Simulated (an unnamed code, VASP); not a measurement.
# Cross-check of ZnW (W-Zn stack, (111) layers) between VASP and the unnamed code, part 2 of 2

Aim: how closely do two programs agree when they are given the same cell, functional and k mesh? Of the first pair: The structure shown is the start of the unnamed-code relaxation below; VASP solves that cell, so the two are compared at the walk's first step.

VASP 6.6.1 and the unnamed code.

So far. Step 3 (VASP: single point, PBEsol, start cell, pair 1): The run ends at a pressure of -2.77 GPa, with forces up to 0.22 eV/Å.

**6. VASP: single point, PBEsol, relaxed cell, pair 2**

Level of this step: PBEsol; plane waves and PAW (W, Zn) (VASP).

The same cell, functional, mesh and smearing now go to VASP, with its own data sets.

INCAR reads:

```
SYSTEM = ZnW
PREC = Accurate
ENCUT = 520
EDIFF = 1E-06
NELM = 120
ISMEAR = 0
SIGMA = 0.1
LREAL = .FALSE.
ALGO = Normal
GGA = PS
NBANDS = 15
LASPH = .TRUE.
LORBIT = 11
LWAVE = .FALSE.
LCHARG = .FALSE.
ISIF = 2
LDIPOL = .TRUE.
IDIPOL = 3
DIPOL = 0.5 0.5 0.234
LVHAR = .TRUE.
GGA_COMPAT = .FALSE.
NELMDL = -8
KPAR = 2
```

POSCAR reads:

```
ZnW
1.0
    2.6318481490      0.0000000000      0.0000000000
   -1.3159240745      2.2792473559      0.0000000000
    0.0000000000      0.0000000000     28.3331198725
W Zn
1 1
Direct
    0.0000000000      0.0000000000      0.1923362469
    0.3333333333      0.6666666667      0.2758988101
```

KPOINTS reads:

```
Automatic mesh
0
Gamma
12 12 1
0 0 0
```

The projector-augmented-wave data sets are W and Zn (PBE family, release 64).

The run is started by

```
$ mpirun -np 2 vasp_std
```

Some long numbers in the logs are rounded to 6 decimals here.

The program printed:

```text
[banner, memory and clock lines left out]
running    2 mpi-ranks, on    1 nodes
[...]
[... a notice as in an earlier step ...]

 LDA part: xc-table for (Slater+PW92), standard interpolation
 POSCAR, INCAR and KPOINTS ok, starting setup
[...]
entering main loop
       N       E                     dE             d eps       ncg     rms          rms(c)
DAV:   1     0.848788003511E+02    0.84879E+02   -0.72101E+03   570   0.957E+02
DAV:   2    -0.796897363693E+01   -0.92848E+02   -0.88311E+02   780   0.205E+02
DAV:   3    -0.141922342955E+02   -0.62233E+01   -0.61029E+01   738   0.602E+01
DAV:   4    -0.143204260702E+02   -0.12819E+00   -0.12796E+00   671   0.827E+00
[...]
DAV:  24    -0.132629111908E+02   -0.15303E-05   -0.32451E-08   523   0.103E-03    0.366E-04
DAV:  25    -0.132629131185E+02   -0.19277E-05   -0.63994E-08   467   0.561E-04    0.271E-04
DAV:  26    -0.132629138764E+02   -0.75793E-06   -0.26577E-08   495   0.984E-04
   1 F= -.13262914E+02 E0= -.13256341E+02  d E =-.131458E-01
```

From OUTCAR (step 6):

```text
  Total       -0.3044663     -0.3044663     -0.0285093      0.0000000      0.0000000      0.0000000
  in kB       -2.8701404     -2.8701404     -0.2687514      0.0000000      0.0000000      0.0000000
  external PRESSURE =      -2.0030107 kB  Pullay stress =       0.0000000 kB

 POSITION                                       TOTAL-FORCE (eV/Angst)
 -----------------------------------------------------------------------------------
      0.00000      0.00000      5.44949         0.000000     -0.000000      0.009725
     -0.00000      1.51950      7.81707        -0.000000      0.000000     -0.009725
 -----------------------------------------------------------------------------------
    total drift:                               -0.000001      0.000001      0.000149

  FREE ENERGIE OF THE ION-ELECTRON SYSTEM (eV)
  ---------------------------------------------------
  free  energy   TOTEN  =       -13.2629138764 eV

  energy  without entropy=      -13.2497680937  energy(sigma->0) =      -13.25634099

[... 1 part as in an earlier step ...]

[... 2 further parts left out ...]
[key lines of the parts left out:]
E-fermi :  -3.3430
```

The run ends at a pressure of -0.20 GPa, with forces up to 0.0097 eV/Å.

**7. Comparison**

What differs besides the data sets and the points named for the pairs above, as far as they apply: the data sets hold 26 valence electrons in the unnamed code (on its PAW soft_1 files) and 18 in VASP. Total energies have different zeros and are not compared.

The largest component of a force difference here is 10 meV/Å. Where the cell holds vacuum, a pressure given here is an average over it and none of the material.

**8. The unnamed code: relaxation, PBEsol**

This run makes the geometry at which the two programs are then compared.

The structure compared here is the end of the unnamed-code relaxation.

input.yaml reads:

```yaml
crystal:
  lattice:
    - [2.631848149, 0.0, 0.0]
    - [-1.3159240745, 2.2792473559, 0.0]
    - [0.0, 0.0, 28.3331198725]
  atoms:
    - { symbol: W, position: [0.0, 0.0, 0.1923362469] }
    - { symbol: Zn, position: [0.3333333333, 0.6666666667, 0.2758988101] }
  periodic: [true, true, false]
kpoints:
  mp_grid: { grid: [12, 12, 1] }
hamiltonian:
  xc: pbesol
  pseudopotentials: { kind: paw, paw: { folder: soft_1 }, xc_functional: pbe }
scf:
  occupations: { method: methfessel_paxton, width: 0.2 }
output:
  forces: true
  stress: true
  eigenvalues: true
  write_density: true
  write_potential: true
  elf: true
  volumetric_format: npy
relax:
  adjacent_minimum: "off"
  f_tol: 0.001
  max_steps: 60
  cell: { stress_2d_tol: 0.002 }
```

The run is started by

```
$ dft run input.yaml --threads 4 --pin off --max-ram 20480MiB --backend cpu --events-out ev --progress --plain --runs-dir out
```

The program printed:

```text
[...]
Crystal: 2 atoms, lattice volume = 169.960 Å³
Basis set: ecut = 420 eV, 3425 PW (Γ), exchange–correlation on 36×36×384 points (8 copies of the dense FFT grid, shifted against one another)
Bands: 17, of which v1, the nominal top of the filled ones, is band 13 counted from 1 (12 counted from 0)
Symmetry: 6 space group operations
[...]
k-points: 19 of 144 (time reversal used)
[...]
k-point 18: bands = [... 9 lower, -7.6203, -7.2248, -6.3736, -6.3643, -5.1843, -2.0621, -1.3902, -1.3131]
--- Relaxed structure (4 steps of the walk, 3 accepted, 1 SCFs on fresh bases) ---
[...]
cell:  # Å, volume = 169.8711 Å³
    - [2.631160, 0, 0]
    - [-1.315580, 2.278651, 0]
    - [0, 0, 28.3331198725]
  atoms:
    - { symbol: W, position: [0, -3.700743415524894e-17, 0.192314] }
    - { symbol: Zn, position: [0.333333, 0.666667, 0.275921] }
[key lines of the parts left out:]
SCF converged after 9 iterations
Free energy (F): -13536.288074 eV
Fermi energy:    -5.265440 eV
P = ½ c Tr σ = 0.0000 N/m
```

It took 13 s on 4 threads of Arm Neoverse V1, shared host; peak memory 0.46 GiB.

**9. VASP: single point, PBEsol, relaxed cell, pair 3**

The same cell, functional, mesh and smearing now go to VASP, with its own data sets.

Changes to INCAR since step 6:

```diff
@@ -5,4 +5,4 @@
 NELM = 120
-ISMEAR = 0
-SIGMA = 0.1
+ISMEAR = 1
+SIGMA = 0.2
 LREAL = .FALSE.
```

POSCAR reads:

```
ZnW
1.0
    2.6311600640      0.0000000000      0.0000000000
   -1.3155800320      2.2786514568      0.0000000000
    0.0000000000      0.0000000000     28.3331198725
W Zn
1 1
Direct
    0.0000000000      0.0000000000      0.1923142922
    0.3333333333      0.6666666667      0.2759207648
```

KPOINTS is that of step 6.

The run is started by

```
$ mpirun -np 2 vasp_std
```

The program printed:

```text
[... set-up lines as in an earlier step ...]
 entering main loop
       N       E                     dE             d eps       ncg     rms          rms(c)
DAV:   1     0.853440792320E+02    0.85344E+02   -0.69620E+03   570   0.942E+02
DAV:   2    -0.750112106842E+01   -0.92845E+02   -0.87554E+02   738   0.209E+02
DAV:   3    -0.141769470326E+02   -0.66758E+01   -0.65366E+01   794   0.620E+01
DAV:   4    -0.143154677189E+02   -0.13852E+00   -0.13803E+00   658   0.878E+00
[...]
DAV:  24    -0.132604048535E+02   -0.16429E-05   -0.39513E-08   530   0.109E-03    0.397E-04
DAV:  25    -0.132604067508E+02   -0.18973E-05   -0.60831E-08   474   0.675E-04    0.182E-04
DAV:  26    -0.132604075295E+02   -0.77873E-06   -0.31557E-08   502   0.843E-04
   1 F= -.13260408E+02 E0= -.13257087E+02  d E =-.996246E-02
```

OUTCAR, selected parts (step 9):

```text
  Total       -0.3048405     -0.3048405     -0.0296309      0.0000000      0.0000000      0.0000000
  in kB       -2.8751706     -2.8751706     -0.2794703      0.0000000      0.0000000      0.0000000
  external PRESSURE =      -2.0099372 kB  Pullay stress =       0.0000000 kB

 POSITION                                       TOTAL-FORCE (eV/Angst)
 -----------------------------------------------------------------------------------
      0.00000      0.00000      5.44886        -0.000000     -0.000000      0.009996
     -0.00000      1.51910      7.81770         0.000000      0.000000     -0.009996
 -----------------------------------------------------------------------------------
    total drift:                               -0.000001      0.000001      0.000242

  FREE ENERGIE OF THE ION-ELECTRON SYSTEM (eV)
  ---------------------------------------------------
  free  energy   TOTEN  =       -13.2604075295 eV

  energy  without entropy=      -13.2504450689  energy(sigma->0) =      -13.25708671

[... 1 part as in an earlier step ...]

[... 2 further parts left out ...]
[key lines of the parts left out:]
E-fermi :  -3.3436
```

The run ends at a pressure of -0.20 GPa, with forces up to 0.0100 eV/Å.

**10. Comparison**

What differs besides the data sets and the points named for the pairs above, as far as they apply: the data sets hold 26 valence electrons in the unnamed code (on its PAW soft_1 files) and 18 in VASP. Total energies have different zeros and are not compared.

The largest component of a force difference here is 10 meV/Å. Where the cell holds vacuum, a pressure given here is an average over it and none of the material.

**11. Outcome**

```yaml
r_m_s_force_difference_single_point_pbesol_start_cell_pair_1: 15 meV/Å
r_m_s_force_difference_single_point_pbesol_relaxed_cell_pair_2: 5.7 meV/Å
r_m_s_force_difference_single_point_pbesol_relaxed_cell_pair_3: 5.8 meV/Å
```

What this shows: The r.m.s. force difference is 15 meV/Å (single point, PBEsol, start cell, pair 1), beyond the 12 meV/Å picked in this series as the mark of a large difference. The data sets hold unlike numbers of valence electrons (26 in the unnamed code and 18 in VASP), so part of the differences may come from the potentials. What causes the difference of the single point, PBEsol, start cell, pair 1 pair stays open here. Such differences can come from data sets, numerical settings and the points named under the comparisons, not from the functional's error against experiment.

[Lines on the potential files, build, host, timing and source positions are cut from VASP's logs without a mark.]

[Logs are printed without paths, hosts, clocks, repeated set-up lines and the standing remarks that a program may print on its own settings, such as how far it seeks lower states.]

[Hosts, paths, dates, database ids (printed as entryN), source tags and the programs' standing remarks are cut or masked in the printed files.]
